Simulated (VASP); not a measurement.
# Al4P (I4/mmm) in VASP: a series of runs, part 2 of 2

VASP 6.6.1.

## 4. Relaxation of cell and atoms, PBE

File INCAR:

```
SYSTEM = Al4P
ALGO     = Normal         ! electronic algorithm
EDIFF    = 1E-6           ! SCF threshold, eV
EDIFFG   = -0.04          ! ionic threshold
ENCUT    = 600            ! plane-wave cutoff, eV
GGA      = PE             ! functional
IBRION   = 2              ! ionic algorithm
ISIF     = 3              ! what is computed and relaxed
ISMEAR   = 0              ! smearing method
LASPH    = .TRUE.         ! aspherical terms in the spheres
LCHARG   = .FALSE.        ! write CHGCAR
LREAL    = .FALSE.        ! projectors in reciprocal space
LWAVE    = .FALSE.        ! write WAVECAR
NELM     = 60             ! most SCF steps
NSW      = 90             ! ionic steps
PREC     = Accurate       ! precision mode
SIGMA    = 0.1            ! smearing width, eV
```

File KPOINTS:

```
k-points
0
G
  4 4 4
  0 0 0
```

File POSCAR:

```
Al4P
1.0
   -2.7104683300      2.7104683300      3.0444492600
    2.7104683300     -2.7104683300      3.0444492600
    2.7104683300      2.7104683300     -3.0444492600
Al P
4 1
Direct
    0.2674547900      0.2674547900      0.5349095900
    0.7325452100      0.7325452100      0.4650904100
    0.2674547900      0.7325452100      0.0000000000
    0.7325452100      0.2674547900      0.0000000000
    0.0000000000      0.0000000000      0.0000000000
```

Potentials or basis: VASP PAW PBE potentials, release 64 (Al, P).

Launch:

```console
$ cat potpaw_PBE.64/Al/POTCAR potpaw_PBE.64/P/POTCAR > POTCAR
$ mpirun -np 1 vasp_std > vasp.out
```

OUTCAR:

```text
SYSTEM = Al4P
   EDIFF = 1E-6
   EDIFFG = -0.04
   ENCUT = 600
   GGA = PE
   IBRION = 2
   ISIF = 3
   ISMEAR = 0
   LASPH = .TRUE.
   LREAL = .FALSE.
   NELM = 60
   NSW = 90
   PREC = Accurate

 ion  position               nearest neighbor table
   1  0.267  0.267  0.535-   5 2.05   4 2.52   3 2.52   3 2.90   4 2.90   2 3.06   2 3.06
   2  0.733  0.733  0.465-   5 2.05   3 2.52   4 2.52   4 2.90   3 2.90   1 3.06   1 3.06
   3  0.267  0.733  0.000-   5 2.05   2 2.52   1 2.52   1 2.90   2 2.90   4 3.06   4 3.06
   4  0.733  0.267  0.000-   5 2.05   2 2.52   1 2.52   1 2.90   2 2.90   3 3.06   3 3.06
   5  0.000  0.000  0.000-   3 2.05   4 2.05   1 2.05   2 2.05

  LATTYP: Found a body centered tetragonal cell.
 ALAT       =     5.4209366600
 C/A-ratio  =     1.1232189014

  Lattice vectors:

 A1 = (  -2.7104683300,   2.7104683300,   3.0444492600)
 A2 = (   2.7104683300,  -2.7104683300,   3.0444492600)
 A3 = (   2.7104683300,   2.7104683300,  -3.0444492600)
[... 225 lines left out ...]
      6       1.5754      2.00000
      7       1.5754      2.00000
      8       1.7677      2.00000
      9       3.0197      2.00000
     10       3.0197      2.00000
     11       3.3722      2.00000
     12       3.6644      1.51045
[... 450 lines left out ...]
--------------------------------------- Ionic step        9  -------------------------------------------

 number of electron      17.0000000 magnetization

 Free energy of the ion-electron system (eV)
  ---------------------------------------------------
  ext. energy  EPLUGINS =         0.00000000
  ---------------------------------------------------
  free energy    TOTEN  =       -18.61721446 eV

  energy without entropy =      -18.59812646  energy(sigma->0) =      -18.60767046

 E-fermi :   5.2663     XC(G=0):  -9.2919

 val. band max:        5.2414841688   @ k =   0.5000   0.2500   0.0000
 cond. band min:       5.3963116688   @ k =   0.5000   0.2500   0.0000
 fundamental gap:      0.1548275000
 Fermi energy:         5.2662688699

 k-point     1 :       0.0000    0.0000    0.0000
  band No.  band energies     occupation
      1      -6.4098      2.00000
      2      -0.5183      2.00000
      3       0.9266      2.00000
      4       0.9266      2.00000
      5       2.8393      2.00000
      6       2.9823      2.00000
      7       3.6435      2.00000
      8       3.6435      2.00000
      9       4.2757      2.00000
     10       4.2757      2.00000
     11       5.1005      1.98091
     12       5.1420      1.92107
[... 210 lines left out ...]
  FREE ENERGIE OF THE ION-ELECTRON SYSTEM (eV)
  ---------------------------------------------------
  free  energy   TOTEN  =       -18.6172144604 eV

  energy  without entropy=      -18.5981264569  energy(sigma->0) =      -18.60767046

 reached required accuracy - stopping structural energy minimisation
```

CONTCAR:

```text
Al4P
   1.00000000000000
    -3.0300804880003769    3.0300804880003769    2.8463078354908102
     3.0300804880003769   -3.0300804880003769    2.8463078354908102
     3.0300804880003769    3.0300804880003769   -2.8463078354908102
  Al              P
     4     1
Direct
     0.2805091382441405    0.2805091382441406    0.5610182864882749
     0.7194908617558593    0.7194908617558593    0.4389817135117252
     0.2805091382441405    0.7194908617558593    0.0000000000000000
     0.7194908617558593    0.2805091382441405    0.0000000000000000
     0.0000000000000000    0.0000000000000000    0.0000000000000000

  0.00000000E+00  0.00000000E+00  0.00000000E+00
  0.00000000E+00  0.00000000E+00  0.00000000E+00
  0.00000000E+00  0.00000000E+00  0.00000000E+00
  0.00000000E+00  0.00000000E+00  0.00000000E+00
  0.00000000E+00  0.00000000E+00  0.00000000E+00
```

It took 51 s on 1 thread of Intel Xeon 6975P-C (Granite Rapids), shared host; peak memory 0.23 GiB.

What came out:

| Item | Value |
| --- | --- |
| Free energy | -18.6172 eV |
| Relaxed volume | 20.91 Å³/atom |
| Relaxed cell | a = 5.144 Å, b = 5.144 Å, c = 5.144 Å, α = 107.83°, β = 107.83°, γ = 112.81° |
| Space group after relaxing (to 0.05 Å) | I4/mmm (No. 139) |
| Energy gained by relaxing | 531.1 meV/atom |
| Ionic steps | 9 |
| Pressure after relaxing | 0.0 GPa |
| Largest force after relaxing | 0.020 eV/Å |

Forces in eV/Å, atoms in the order of the input:
```
Al   0.014  0.014  0.000
Al  -0.014 -0.014  0.000
Al  -0.014  0.014  0.000
Al   0.014 -0.014  0.000
P    0.000  0.000  0.000
```

The path:
| step | energy change (eV) | largest force (eV/Å) | pressure (GPa) | volume (Å³) |
| --- | --- | --- | --- | --- |
| 1 | 0.0000 | 3.5656 | 24.54 | 89.47 |
| 2 | -1.8499 | 0.5504 | -7.34 | 128.38 |
| 3 | -2.5244 | 0.2220 | -1.39 | 110.59 |
| 4 | -2.6187 | 0.0789 | -1.24 | 108.28 |
| 5 | -2.6498 | 0.0355 | -0.91 | 106.38 |
| 6 | -2.6503 | 0.0501 | -0.84 | 106.11 |
| 7 | -2.6546 | 0.0486 | 0.27 | 104.12 |
| 8 | -2.6549 | 0.0497 | 0.04 | 104.52 |
| 9 | -2.6553 | 0.0202 | 0.02 | 104.53 |

Final structure:
```
Al P
1.0
    -3.03008    3.03008    2.84631
     3.03008   -3.03008    2.84631
     3.03008    3.03008   -2.84631
Al P
4 1
Direct
  0.28051 0.28051 0.56102
  0.71949 0.71949 0.43898
  0.28051 0.71949 0.00000
  0.71949 0.28051 0.00000
  0.00000 0.00000 0.00000
```

Caveat: the k points lie up to 0.38 Å⁻¹ apart in the final cell; the volume moved by over 15 % at a fixed basis, so the end points are rough; the bands computed are all filled at some k points, so no gap is given.

## 5. Single point, PBE

This run uses another cell than the first one, of 20.81 Å³/atom, 1.163 times its volume.

File INCAR:

```
SYSTEM = Al4P
ALGO     = Normal         ! electronic algorithm
EDIFF    = 1E-7           ! SCF threshold, eV
ENCUT    = 520            ! plane-wave cutoff, eV
GGA      = PE             ! functional
ISIF     = 2              ! what is computed and relaxed
ISMEAR   = 0              ! smearing method
LASPH    = .TRUE.         ! aspherical terms in the spheres
LCHARG   = .TRUE.         ! write CHGCAR
LELF     = .TRUE.         ! ELF
LREAL    = .FALSE.        ! projectors in reciprocal space
LVHAR    = .TRUE.       
LWAVE    = .FALSE.        ! write WAVECAR
NBANDS   = 16             ! bands
NELM     = 100            ! most SCF steps
PREC     = Accurate       ! precision mode
SIGMA    = 0.1            ! smearing width, eV
```

File KPOINTS:

```
k-points
0
G
  10 10 10
  0 0 0
```

File POSCAR:

```
Al4P
1.0
   -3.0286379047      3.0286379047      2.8360593354
    3.0286379047     -3.0286379047      2.8360593354
    3.0286379047      3.0286379047     -2.8360593354
Al P
4 1
Direct
    0.2807371431      0.2807371431      0.5614742862
    0.7192628569      0.7192628569      0.4385257138
    0.2807371431      0.7192628569      0.0000000000
    0.7192628569      0.2807371431      0.0000000000
    0.0000000000      0.0000000000      0.0000000000
```

Launch:

```console
$ cat potpaw_PBE.64/Al/POTCAR potpaw_PBE.64/P/POTCAR > POTCAR
$ mpirun -np 1 vasp_std > vasp.out
```

Wall time 76 s (1 thread of Intel Xeon 6975P-C (Granite Rapids), shared host); peak memory 0.32 GiB.

It converged, with:

```
Free energy   : -18.6433 eV
Pressure      : -0.1 GPa
Largest force : 0.005 eV/Å
```

Forces in eV/Å, atoms in the order of the input:
```
Al  -0.004 -0.004  0.000
Al   0.004  0.004  0.000
Al   0.004 -0.004  0.000
Al  -0.004  0.004  0.000
P    0.000  0.000  0.000
```

Levels at points of the mesh, in eV from the Fermi level:
```
           k point  band 5  band 6  band 7  band 8  band 9  band 10  band 11  band 12
(0.00, 0.00, 0.00)   -2.63   -2.48   -1.80   -1.80   -1.18    -1.18    -0.33    -0.31
(0.50, 0.00, 0.00)   -4.31   -3.88   -0.54   -0.28    0.32     1.62     1.82     2.23
(0.50, 0.50, 0.00)   -3.84   -1.87   -1.74   -0.87   -0.74     0.55     2.37     2.39
(0.50, 0.50, 0.50)   -4.90   -3.47   -0.76   -0.76    1.57     1.90     2.18     2.27
```

## 6. Relaxation of cell and atoms, PBE

This run uses another cell than the first one, of 20.89 Å³/atom, 1.167 times its volume.

File INCAR:

```
SYSTEM = Al4P
PREC = Accurate
ENCUT = 600
EDIFF = 1E-6
ISMEAR = 0
SIGMA = 0.1
LREAL = .FALSE.
LASPH = .TRUE.
NELM = 100
ALGO = Normal
ISIF = 3
LWAVE = .FALSE.
LCHARG = .FALSE.
GGA = PE
IBRION = 2
NSW = 100
EDIFFG = -0.01
```

File KPOINTS:

```
regular mesh
0
G
  10 10 10
  0 0 0
```

File POSCAR:

```
Al4P
1.0
   -3.0308372062      3.0308372062      2.8420670704
    3.0308372062     -3.0308372062      2.8420670704
    3.0308372062      3.0308372062     -2.8420670704
Al P
4 1
Direct
    0.2807315955      0.2807315955      0.5614631910
    0.7192684045      0.7192684045      0.4385368090
    0.2807315955      0.7192684045      0.0000000000
    0.7192684045      0.2807315955      0.0000000000
    0.0000000000      0.0000000000      0.0000000000
```

Potentials or basis: VASP PAW PBE potentials, release 64 (Al, P).

Launch:

```console
$ cat potpaw_PBE.64/Al/POTCAR potpaw_PBE.64/P/POTCAR > POTCAR
$ mpirun -np 1 vasp_std > vasp.out
```

It took 95 s on 1 thread of Intel Xeon 6975P-C (Granite Rapids), shared host; peak memory 0.35 GiB.

It converged, with:

| Quantity | Value |
| --- | --- |
| Free energy | -18.6437 eV |
| Relaxed volume | 20.80 Å³/atom |
| Relaxed cell | a = 5.135 Å, b = 5.135 Å, c = 5.135 Å, α = 107.78°, β = 107.78°, γ = 112.90° |
| Space group after relaxing (to 0.05 Å) | I4/mmm (No. 139) |
| Energy gained by relaxing | 0.1 meV/atom |
| Ionic steps | 2 |
| Pressure after relaxing | 0.0 GPa |

Stress tensor (GPa, compression positive):
```
 0.05  0.00  0.00
 0.00  0.05  0.00
 0.00  0.00 -0.06
```

Step by step:
```
step  energy change (eV)  largest force (eV/Å)  pressure (GPa)  volume (Å³)
   1              0.0000                0.0096           -0.23       104.43
   2             -0.0003                0.0004            0.01       103.98
```

Final structure:
```cif
data_structure
_symmetry_space_group_name_H-M 'P 1'
_symmetry_Int_Tables_number 1
_cell_length_a 5.1355
_cell_length_b 5.1355
_cell_length_c 5.1355
_cell_angle_alpha 107.783
_cell_angle_beta 107.783
_cell_angle_gamma 112.903
_cell_volume 103.98
loop_
_atom_site_label
_atom_site_type_symbol
_atom_site_fract_x
_atom_site_fract_y
_atom_site_fract_z
_atom_site_occupancy
Al1 Al 0.28068 0.28068 0.56135 1
Al2 Al 0.71932 0.71932 0.43865 1
Al3 Al 0.28068 0.71932 0.00000 1
Al4 Al 0.71932 0.28068 0.00000 1
P1 P 0.00000 0.00000 0.00000 1
```

Levels at points of the mesh, in eV from the Fermi level:
```
           k point  band 4  band 5  band 6  band 7  band 8  band 9  band 10  band 11  band 12
(0.00, 0.00, 0.00)   -4.54   -2.64   -2.47   -1.80   -1.80   -1.18    -1.18    -0.33    -0.32
(0.50, 0.00, 0.00)   -4.38   -4.32   -3.88   -0.55   -0.28    0.31     1.63     1.81     2.23
(0.50, 0.50, 0.00)   -4.74   -3.84   -1.87   -1.74   -0.87   -0.73     0.56     2.38     2.40
(0.50, 0.50, 0.50)   -5.51   -4.91   -3.48   -0.76   -0.76    1.58     1.90     2.18     2.27
```

Caveat: the bands computed are all filled at some k points, so no gap is given.

## 7. Overview

| task | cell | k mesh | cutoff (eV) | gap on the mesh (eV) | pressure (GPa) | relaxed volume (Å³/atom) | largest force (eV/Å) |
| --- | --- | --- | --- | --- | --- | --- | --- |
| single point | a = 4.895 Å, angles 112.8, 112.8, 103.1°, 5 atoms | 4 × 4 × 4 | 520 | none | 24.5 | - | 3.57 |
| single point | a = 5.143 Å, angles 107.8, 107.8, 112.9°, 5 atoms | 4 × 4 × 4 | 520 | none | 0.0 | - | - |
| relaxation of cell and atoms | relaxed from a = 4.895 Å, angles 112.8, 112.8, 103.1°, 5 atoms | 4 × 4 × 4 | 600 | - | 0.0 | 20.91 | 0.02 |
| single point | a = 5.137 Å, angles 107.7, 107.7, 113.0°, 5 atoms | 10 × 10 × 10 | 520 | none | -0.1 | - | 0.01 |
| relaxation of cell and atoms | relaxed from a = 5.143 Å, angles 107.8, 107.8, 112.9°, 5 atoms | 10 × 10 × 10 | 600 | - | 0.0 | 20.80 | - |

Alike in all rows: level PBE; potentials or basis VASP PAW PBE potentials, release 64 (Al, P); no spin polarisation; smearing gaussian 0.1 eV.

Caveats: some runs use coarse meshes; the bands computed are all filled at some k points, so no gap is given (some runs); forces of over 1 eV/Å act on the atoms, so gaps and moduli don't describe the material at rest (some runs); the volume moved by over 15 % at a fixed basis, so the end points are rough (some runs).

Absolute energies hang on the potentials; compare differences alone.

Follow-up:

The output of one of the VASP runs behind these results (Al4P, PBE, 4×4×4 mesh) holds a warning:

```
Your highest band is occupied at some k-points! Unless you are
performing a calculation for an insulator or semiconductor, without
unoccupied bands, you have included TOO FEW BANDS!! Please increase
the parameter NBANDS in file INCAR to ensure that the highest band
is unoccupied at all k-points. It is always recommended to include
a few unoccupied bands to accelerate the convergence of
molecular-dynamics runs (even for insulators or semiconductors),
since the presence of unoccupied bands improves wavefunction
prediction and helps to suppress 'band-crossings'.
```

With 12 bands the highest one wasn't always empty. A run without an empty band can't tell whether further states should be occupied, and if they should, its results are off.

The run was repeated with this line in the INCAR, all else as before:

```
NBANDS = 18
```

The warning no longer appears.

|  | first run | second run |
| --- | --- | --- |
| energy per atom, σ → 0 (eV) | -3.7215 | -3.7215 |
| relaxed volume per atom (Å³) | 20.91 | 20.91 |
| relaxed length of the first cell vector (Å) | 5.144 | 5.144 |

Here the values hardly move, which could only be known by checking.

Both runs used VASP 6.6.1, the later one in a build with local bug fixes. The second took 75 s on one core of an Intel Xeon 6975P-C, on a shared host.
